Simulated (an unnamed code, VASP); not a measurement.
# PtS2: VASP beside the unnamed code

Wanted: the spread between two codes on one cell, functional and k mesh. Of the first pair: The structure shown is the start of the unnamed-code relaxation below; VASP solves that cell, so the two are compared at the walk's first step.

Program: the unnamed code. Level of theory: plane waves, with VASP 6.6.1 beside it; PBEsol. Results are calculated unless marked as measured.

## 1. Starting point

The cell holds 3 atoms: 1 Pt and 2 S. Cell: a = 3.520 Å, b = 3.520 Å, c = 29.504 Å, α = 90.0°, β = 90.0°, γ = 120.0°. Vacuum lies along c. The height across the vacuum is the one that the program set for its solve, not the one typed.

## 2. The unnamed code: relaxation, PBEsol

The unnamed code runs on its PAW soft_1 files.

The two programs are compared at the cell with which this relaxation starts, whose forces are those of its first step.

The input, input.yaml:

```yaml
crystal:
  lattice:
    - [3.52, 0.0, 0.0]
    - [-1.76, 3.04841, 0.0]
    - [0.0, 0.0, 20.0]
  atoms:
    - { symbol: Pt, position: [0.0, 0.0, 0.5] }
    - { symbol: S, position: [0.333333, 0.666667, 0.5713] }
    - { symbol: S, position: [0.666667, 0.333333, 0.4287] }
  periodic: [true, true, false]
kpoints:
  mp_grid: { grid: [6, 6, 1] }
hamiltonian:
  xc: pbesol
  pseudopotentials: { kind: paw, paw: { folder: soft_1 }, xc_functional: pbe }
scf:
  occupations: { method: gaussian, width: 0.1 }
output:
  forces: true
  stress: true
  eigenvalues: true
relax:
  adjacent_minimum: "off"
  f_tol: 0.05
  max_steps: 80
  cell: { stress_2d_tol: 0.02 }
```

Command:

```
$ dft run input.yaml --threads 4 --pin off --max-ram 16384MiB --backend cpu --events-out ev --progress --plain --runs-dir out
```

Numbers of over 12 decimals in the logs are rounded to 6 here.

What it wrote:

```text
Warning: crystal.periodic: the lattice vector that does not repeat stood 0.000° off the slab's normal, 20.000 Å along it as the deck builds it. The run solves the slab on a vector along the normal, 29.504 Å long, with every atom where it was (on the deck's vector they left 17.15 Å outside them, and the widest stretch free of ions among them is 1.43 Å). A fractional position that the run reports is one of the run's ce [...]
Warning: the atoms were moved onto the symmetric positions of the space group found under crystal.symmetry.tolerance 1.0e-5 (fractional; no operation is sought that the atoms, as they stand in a round, miss by more than twice it, and no atom is moved by as much as it), and the run uses the moved positions. Before a round's move an operation carried an atom to 3.52e-6 Å from where it should land, the largest such dist [...]
[...]
SCF iter   8: F=—  HF=-14156.379245 eV  |F-HF|=—  |Δ(HF+E_count)|=   8.59e-7  Δρ=1.10e-5  dr2=3.28e-7  ethr=1.11e-8  ⟨swp⟩=2.9  Hψ=245  notcnv=0
SCF iter   9: F=-14156.379245 eV  HF=-14156.379245 eV  |F-HF|=4.91e-9  |Δ(HF+E_count)|=   1.13e-7  Δρ=1.24e-6  dr2=5.81e-9  ethr=1.00e-9  ⟨swp⟩=13.1  Hψ=897  notcnv=0
SCF 2 converged in 9 iterations: F = -14156.379245 eV  dr2 = 5.81e-9
relax step   2: F+E_penalty+E_count = -14156.37924508 eV  Δ(F+E_penalty+E_count) = -4.765e-1 eV  max|allowed force component| = 9.888e-3 eV/Å  Δτ_max = 0.1949 Å  P = +0.788 N/m  Ω = 315.100 Å³  energy of the carried Pulay correction = +5.892e-5 eV  fix = [c, alpha, beta]  reactions: c +0.000 N/m  (9 SCF iters, dr2 threshold 3.00e-7 eV, accepted)
[...]
relax step   3: F+E_penalty+E_count = -14156.38285084 eV  Δ(F+E_penalty+E_count) = -3.606e-3 eV  max|allowed force component| = 1.410e-2 eV/Å  Δτ_max = 0.0120 Å  P = +0.091 N/m  Ω = 318.844 Å³  energy of the carried Pulay correction = -8.862e-5 eV  fix = [c, alpha, beta]  reactions: c +0.000 N/m  (6 SCF iters, dr2 threshold 3.00e-7 eV, accepted)
[...]
relax step   4: F+E_penalty+E_count = -14156.38294281 eV  Δ(F+E_penalty+E_count) = -9.198e-5 eV  max|allowed force component| = 3.012e-3 eV/Å  Δτ_max = 0.0037 Å  P = +0.010 N/m  Ω = 319.591 Å³  energy of the carried Pulay correction = -1.178e-4 eV  fix = [c, alpha, beta]  reactions: c +0.000 N/m  (6 SCF iters, dr2 threshold 1.26e-8 eV, accepted)
[...]
relax step   5: F+E_penalty+E_count = -14156.38308816 eV  Δ(F+E_penalty+E_count) = -1.453e-4 eV  max|allowed force component| = 2.921e-3 eV/Å  Δτ_max = 0.0000 Å  P = +0.016 N/m  Ω = 319.591 Å³  fix = [c, alpha, beta]  reactions: c +0.000 N/m  stress off target by 1.58e-2 N/m on what of the cell is left free  SCF on the basis re-selected at this cell (its energy is not comparable with the rows above)  (7 SCF iters)
basis re-selected at this cell: Δ(F+E_penalty+E_count) = -1.453e-4 eV, ΔP = +0.006 N/m vs the last step (what re-selecting the basis moved, of the pressure what is left beyond the Pulay correction that the steps carried, after the strain that the cell walked since its last selection, with what the two solves' SCF thresholds leave and, on support functions, any second-order correction that the steps lacked; it is no m [...]
SCF converged after 7 iterations
Free energy (F): -14156.383088 eV
Harris-Foulkes:  -14156.383088 eV  (|F-HF|=1.18e-9)
Internal energy: -14156.383088 eV  (E = F + TS)
E sigma→0 (E₀):  -14156.383088 eV
Fermi energy:    -5.319802 eV
--- Per-component energies (eV) ---
  E_band       = -811.159152
  E_kinetic    = 805.973062
  E_local      = -49909.990027  (includes V_loc(G=0)·N_el)
  E_nonlocal   = 275.614282
  E_hartree    = 24395.847920
  E_xc         = -406.405779
  E_vxc        = -435.217804  (∫ρ·V_xc dr)
  E_paw        = -10530.042493  (= ΣΔE_a)
  E_vpaw       = -339.235603  (= ΣTr[D̂ρ^β])
  E_aug_tail   = 0.001110  (compensation charges beyond the density's cutoff)
  E_ewald      = 21212.207908
  E_core_change = 0.410930  (= ΣΔE_core)
  E_smearing   = -0.000000  (= −TS)
  E_closure    = 0.000000  (closes the sum)
  Σ components = -14156.383088   (vs F -14156.383088, Δ=0.00e0)
--- Forces (eV/Å), atoms counted from 1 ---
  atom   1  Pt    -0.00000000    -0.00000000     0.00000000
  atom   2  S      0.00000000    -0.00000000     0.00292120
  atom   3  S      0.00000000     0.00000000    -0.00292120
  max |Σ_I F_I| component: 9.25e-18 eV/Å
--- 2D stress c σ (N/m, compression-positive) ---
        0.015775       0.000000      -0.000000
       -0.000000       0.015775      -0.000000
       -0.000000      -0.000000       0.000000
  P = ½ c Tr σ = 0.0158 N/m
--- Band table (eV; the first three rows and the last of 7) ---
  k-point 0: bands = ["-105.0716", "-59.1933", "-59.1933", "-59.0859", "-20.6029", "-18.1945", "-12.1547", "-12.1547", "-11.7318", "-9.3723", "-9.3723", "-7.1483", "-7.0724", "-6.6427", "-6.6427", "-3.0351", "-3.0351", "-0.8487", "-0.6581"]
  k-point 1: bands = ["-105.0715", "-59.1991", "-59.1947", "-59.0852", "-20.2489", "-18.2873", "-12.0893", "-11.9436", "-11.4222", "-9.9550", "-9.5940", "-8.1300", "-6.6321", "-6.5796", "-6.3814", "-4.2885", "-3.4007", "-0.1523", "0.0084"]
  k-point 2: bands = ["-105.0713", "-59.2107", "-59.1977", "-59.0837", "-19.3957", "-18.4623", "-12.1893", "-11.6064", "-11.2003", "-10.4554", "-9.5307", "-8.5505", "-7.5579", "-7.2605", "-6.7994", "-4.1586", "-3.4365", "-0.6906", "1.0341"]
  k-point 6: bands = ["-105.0711", "-59.2096", "-59.2096", "-59.0825", "-18.5690", "-18.5690", "-11.9343", "-11.7337", "-11.7337", "-9.9009", "-9.9009", "-8.9544", "-8.7093", "-7.0969", "-7.0969", "-4.1750", "-4.1750", "0.6050", "2.6431"]
--- Relaxed structure (4 steps of the walk, 4 accepted, 1 SCFs on fresh bases) ---
  F+E_penalty+E_count = -14156.38308816 eV   max|allowed force component| = 2.921e-3 eV/Å   (the final SCF, on the basis selected at the relaxed cell)
  cell:  # Å, volume = 319.5906 Å³
    - [3.536643, 0.0, 0]
    - [-1.768321, 3.062823, 0]
    - [0, 0, 29.504]
  atoms:
    - { symbol: Pt, position: [0, 0, 0.338937] }
    - { symbol: S, position: [0.333333, 0.666667, 0.380133] }
    - { symbol: S, position: [0.666667, 0.333333, 0.297741] }
```

The job ended after 4.8 s (4 threads of Arm Neoverse V2, shared host; peak memory 0.53 GiB).

The column dr2 measures how far the density is from self-consistency, as an energy; F and HF (Harris–Foulkes) agree once it is small.

## 3. VASP: single point, PBEsol, start cell

The same cell, functional, mesh and smearing now go to VASP, with its own data sets.

Lines of VASP's logs that name or quote its potential files are left out.

The input, INCAR:

```
SYSTEM = PtS2
PREC = Accurate
ENCUT = 400
EDIFF = 1E-06
NELM = 120
ISMEAR = 0
SIGMA = 0.1
LREAL = .FALSE.
ALGO = Normal
GGA = PS
NBANDS = 17
LASPH = .TRUE.
LORBIT = 11
LWAVE = .FALSE.
LCHARG = .FALSE.
ISIF = 2
LDIPOL = .TRUE.
IDIPOL = 3
DIPOL = 0.5 0.5 0.339
LVHAR = .TRUE.
GGA_COMPAT = .FALSE.
EFERMI = MIDGAP
NELMDL = -8
KPAR = 2
```

The input, POSCAR:

```
PtS2
1.0
    3.5200000000      0.0000000000      0.0000000000
   -1.7600000000      3.0484100000      0.0000000000
    0.0000000000      0.0000000000     29.5040000000
Pt S
1 2
Direct
    0.0000000000      0.0000000000      0.3389370933
    0.3333333333      0.6666666667      0.3872695228
    0.6666666667      0.3333333333      0.2906046638
```

The input, KPOINTS:

```
Automatic mesh
0
Gamma
6 6 1
0 0 0
```

PAW data sets: Pt and S (PBE family, release 64).

Command:

```
$ mpirun -np 2 vasp_std
```

What it wrote:

```text
[banner, memory and clock lines left out]
running    2 mpi-ranks, on    1 nodes
 distrk:  each k-point on    1 cores,    2 groups
 distr:  one band on    1 cores,    1 groups

 POSCAR found type information on POSCAR PtS
 POSCAR found :  2 types and       3 ions
|                                                                             |
|               ----> ADVICE to this user running VASP <----                  |
|                                                                             |
|     You enforced a specific xc type in the INCAR file but a different       |
|     [... a line on the potential file left out ...]
|     I HOPE YOU KNOW WHAT YOU ARE DOING!                                     |
|                                                                             |

 LDA part: xc-table for (Slater+PW92), standard interpolation
 POSCAR, INCAR and KPOINTS ok, starting setup
 FFT: planning ... GRIDC
 FFT: planning ... GRID_SOFT
 FFT: planning ... GRID
 WAVECAR not read
 entering main loop
       N       E                     dE             d eps       ncg     rms          rms(c)
DAV:   1     0.161647071749E+03    0.16165E+03   -0.62452E+03   238   0.748E+02
DAV:   2     0.223166131605E+01   -0.15942E+03   -0.15005E+03   382   0.155E+02
DAV:   3    -0.173804746298E+02   -0.19612E+02   -0.19426E+02   304   0.703E+01
DAV:   4    -0.177515100983E+02   -0.37104E+00   -0.37026E+00   314   0.116E+01
DAV:   5    -0.177607719692E+02   -0.92619E-02   -0.92600E-02   330   0.178E+00
DAV:   6    -0.177610583480E+02   -0.28638E-03   -0.28638E-03   339   0.303E-01
DAV:   7    -0.177610689393E+02   -0.10591E-04   -0.10591E-04   338   0.532E-02
DAV:   8    -0.177610695081E+02   -0.56884E-06   -0.56877E-06   298   0.113E-02    0.146E+01
DAV:   9    -0.168226740072E+02    0.93840E+00   -0.69471E+00   285   0.242E+01    0.983E+00
DAV:  10    -0.165159458320E+02    0.30673E+00   -0.20217E+00   269   0.143E+01    0.387E+00
DAV:  11    -0.164571608906E+02    0.58785E-01   -0.15212E-01   319   0.347E+00    0.946E-01
DAV:  12    -0.164513867851E+02    0.57741E-02   -0.25051E-02   282   0.138E+00    0.282E-01
DAV:  13    -0.164515309968E+02   -0.14421E-03   -0.24954E-03   322   0.332E-01    0.195E-01
DAV:  14    -0.164516004201E+02   -0.69423E-04   -0.26549E-04   304   0.157E-01    0.814E-02
DAV:  15    -0.164515560969E+02    0.44323E-04   -0.14379E-04   314   0.112E-01    0.387E-02
DAV:  16    -0.164515556770E+02    0.41986E-06   -0.15617E-05   314   0.224E-02    0.148E-02
DAV:  17    -0.164515725803E+02   -0.16903E-04   -0.27475E-05   277   0.231E-02    0.291E-02
DAV:  18    -0.164515757897E+02   -0.32094E-05   -0.29669E-06   305   0.116E-02    0.109E-02
DAV:  19    -0.164515934877E+02   -0.17698E-04   -0.16243E-06   221   0.705E-03    0.657E-03
DAV:  20    -0.164516031716E+02   -0.96839E-05   -0.53942E-07   248   0.443E-03    0.364E-03
DAV:  21    -0.164516179620E+02   -0.14790E-04   -0.73103E-07   214   0.331E-03    0.104E-03
DAV:  22    -0.164516214673E+02   -0.35053E-05   -0.96415E-08   242   0.123E-03    0.754E-04
DAV:  23    -0.164516251501E+02   -0.36828E-05   -0.74767E-08   240   0.853E-04    0.345E-04
DAV:  24    -0.164516259598E+02   -0.80967E-06   -0.12987E-08   266   0.514E-04
   1 F= -.16451626E+02 E0= -.16451626E+02  d E =-.464127E-28
```

Hardware: 2 MPI ranks of Intel Xeon 6975P-C (Granite Rapids), shared host.

OUTCAR, selected parts (step 3):

```text
ion  position               nearest neighbor table
   1  0.000  0.000  0.339-   3 2.48   2 2.48   3 2.48   2 2.48   3 2.48   2 2.48
   2  0.333  0.667  0.387-   1 2.48   1 2.48   1 2.48
   3  0.667  0.333  0.291-   1 2.48   1 2.48   1 2.48

  LATTYP: Found a hexagonal cell.
 ALAT       =     3.5200000000
 C/A-ratio  =     8.3818181818

 Subroutine GETGRP returns: Found 12 space group operations
 (whereof  6 operations were pure point group operations)

The static configuration has the point symmetry C_3v.
 The point group associated with its full space group is D_3d.

 Found      7 irreducible k-points:

   k-points           NKPTS =      7   k-points in BZ     NKDIM =      7   number of bands    NBANDS=     17

   dimension x,y,z NGX =    24 NGY =   24 NGZ =  192
   dimension x,y,z NGXF=    48 NGYF=   48 NGZF=  384

   ENCUT  =  400.0 eV  29.40 Ry    5.42 a.u.   5.74  5.74 48.11*2*pi/ulx,y,z

   NELECT =      22.0000    total number of electrons

 k-points in reciprocal lattice and weights: Automatic mesh
   0.00000000  0.00000000  0.00000000       0.028
   0.16666667  0.00000000  0.00000000       0.167
   0.33333333  0.00000000  0.00000000       0.167
   0.50000000 -0.00000000  0.00000000       0.083
   0.16666667  0.16666667  0.00000000       0.167
   0.33333333  0.16666667  0.00000000       0.333
   0.33333333  0.33333333  0.00000000       0.056

 dipolmoment           0.000000      0.000000      0.000001 electrons x Angstroem

 average (electrostatic) potential at core
       1 -77.8768       2 -95.3305       3 -95.3305

 E-fermi :  -3.3049

 k-point     1 :       0.0000    0.0000    0.0000
  band No.  band energies     occupation
    ...
      7      -6.6399      2.00000
      8      -5.4392      2.00000
      9      -5.1747      2.00000
     10      -4.1460      2.00000
     11      -4.1460      2.00000
     12      -1.5024      0.00000
     13      -1.5024      0.00000
     14       0.9129      0.00000
     15       1.7613      0.00000
     16       2.0496      0.00000
    ...

 k-point     2 :       0.1667    0.0000    0.0000
  band No.  band energies     occupation
    ...
      7      -6.7970      2.00000
      8      -5.9909      2.00000
      9      -4.8514      2.00000
     10      -4.2362      2.00000
     11      -4.0877      2.00000
     12      -2.4895      0.00000
     13      -1.7503      0.00000
     14       1.7283      0.00000
     15       2.1765      0.00000
     16       2.5128      0.00000
    ...

 k-point     3 :       0.3333    0.0000    0.0000
  band No.  band energies     occupation
    ...
      7      -6.5841      2.00000
      8      -6.2733      2.00000
      9      -5.6275      2.00000
     10      -4.6064      2.00000
     11      -4.6022      2.00000
     12      -2.2534      0.00000
     13      -1.8069      0.00000
     14       1.2748      0.00000
     15       2.7602      0.00000
     16       3.4124      0.00000
    ...

  Total       -3.9485944     -3.9485959     -6.4408771      0.0000000     -0.0000000      0.0000000
  in kB      -19.9827919    -19.9827995    -32.5955755      0.0000000     -0.0000000      0.0000000
  external PRESSURE =     -24.1870556 kB  Pullay stress =       0.0000000 kB

  energy-cutoff  :      400.00
  volume of cell :      316.59
      direct lattice vectors                 reciprocal lattice vectors
     3.520000000  0.000000000  0.000000000     0.284090909  0.164019932  0.000000000
    -1.760000000  3.048410000  0.000000000     0.000000000  0.328039863  0.000000000
     0.000000000  0.000000000 29.504000000     0.000000000  0.000000000  0.033893709

 POSITION                                       TOTAL-FORCE (eV/Angst)
 -----------------------------------------------------------------------------------
      0.00000      0.00000     10.00000         0.000000      0.000000      0.000000
     -0.00000      2.03227     11.42600         0.000000      0.000000     -2.250211
      1.76000      1.01614      8.57400        -0.000000      0.000000      2.250211
 -----------------------------------------------------------------------------------
    total drift:                               -0.000000     -0.000000     -0.000030

  FREE ENERGIE OF THE ION-ELECTRON SYSTEM (eV)
  ---------------------------------------------------
  free  energy   TOTEN  =       -16.4516259598 eV

  energy  without entropy=      -16.4516259598  energy(sigma->0) =      -16.45162596

 vacuum level on the upper side and lower side of the slab         2.079         2.079

 total charge
# of ion       s       p       d       tot
------------------------------------------
    1        0.627   0.627   7.901   9.155
    2        1.360   2.202   0.000   3.562
    3        1.360   2.202   0.000   3.562
--------------------------------------------------
tot          3.347   5.032   7.901  16.280

[... 3 further parts left out ...]
```

The gap is read on the k-mesh alone, so it is an upper bound where the band edges lie off the mesh. The PAW data sets were made with PBE, which is usual practice but a small mismatch for other functionals.

## 4. Comparison

Known differences besides the potentials themselves: the unnamed code cuts the interaction across the vacuum, VASP repeats the sheet with a dipole correction (LDIPOL); the data sets hold 30 valence electrons in the unnamed code (on its PAW soft_1 files) and 22 in VASP; the unnamed code makes its cores anew for this functional, VASP keeps those of its PBE data sets; the unnamed code takes its cutoff from its data sets, VASP runs at 400 eV. Total energies have different zeros and are not compared.

Forces (eV/Å; atoms numbered as in POSCAR):

```tsv
atom	unnamed code x, y, z	VASP x, y, z
Pt1	0.000, 0.000, 0.000	0.000, 0.000, 0.000
S2	0.000, 0.000, -2.232	0.000, 0.000, -2.250
S3	0.000, 0.000, 2.232	0.000, 0.000, 2.250
```

The forces differ by 8.5 meV/Å r.m.s., which is 0.8 % of the r.m.s. force of 1.061 eV/Å (both taken over all components). Where the cell holds vacuum, a pressure given here is an average over it and none of the material.

## 5. The unnamed code: zone-centre phonons, PBEsol, pair 2

Second derivatives magnify differences that forces hide, and they need a tight electronic threshold.

The cell is taken from a series of runs on this material, whose earlier steps may have relaxed, scaled, displaced or heated it; both programs get it as it stands.

The input, input.yaml:

```yaml
crystal:
  lattice:
    - [3.4297732245, 0.0, 0.0]
    - [-1.7148866123, 2.9702707417, 0.0]
    - [0.0, 0.0, 29.504]
  atoms:
    - { symbol: Pt, position: [0.0, 0.0, 0.3389370933] }
    - { symbol: S, position: [0.3333333333, 0.6666666667, 0.3823439415] }
    - { symbol: S, position: [0.6666666667, 0.3333333333, 0.2955302451] }
  periodic: [true, true, false]
kpoints:
  mp_grid: { grid: [9, 9, 1] }
hamiltonian:
  xc: pbesol
  pseudopotentials: { kind: paw, paw: { folder: soft_1 }, xc_functional: pbe }
scf:
  occupations: { method: fixed }
output:
  eigenvalues: true
phonons:
  method: dfpt
```

Command:

```
$ dft run input.yaml --threads 4 --pin off --max-ram 16384MiB --backend cpu --events-out ev --progress --plain --runs-dir out
```

What it wrote:

```text
[...]
ASR residual: 3.776e-4 → 0.000e0 eV/Å²; symmetrization residual: 2.065e-5 eV/Å²
  The last average, over the group as it would stand without the narrowing to the FFT grids, took up to 1.115e-6 eV/Å² of the zone centre's force constants
  ASR residual per site (eV/Å²): 3.78e-4 5.31e-5 5.34e-5
  Γ frequencies (cm⁻¹): 0.00 0.00 0.00 303.48 303.48 323.47 338.49 338.49 346.62
  non-analytic LO–TO correction: not included (Born effective charges unavailable; polar crystals: no LO–TO splitting at Γ)
[key lines of the parts left out:]
SCF converged after 10 iterations
Free energy (F): -14156.310590 eV
Fermi energy:    -6.314359 eV
```

Elapsed: 29 s, on 4 threads of Arm Neoverse V2, shared host; peak memory 0.91 GiB.

(Continued in part 2 of 2.)

[Lines on the potential files, build, host, timing and source positions are cut from VASP's logs without a mark.]

[Logs are printed without paths, hosts, clocks, repeated set-up lines and the standing remarks that a program may print on its own settings, such as how far it seeks lower states.]

[Hosts, paths, dates, database ids (printed as entryN), source tags and the programs' standing remarks are cut or masked in the printed files.]

[VASP runs that did not converge can be left out without a line of their own.]
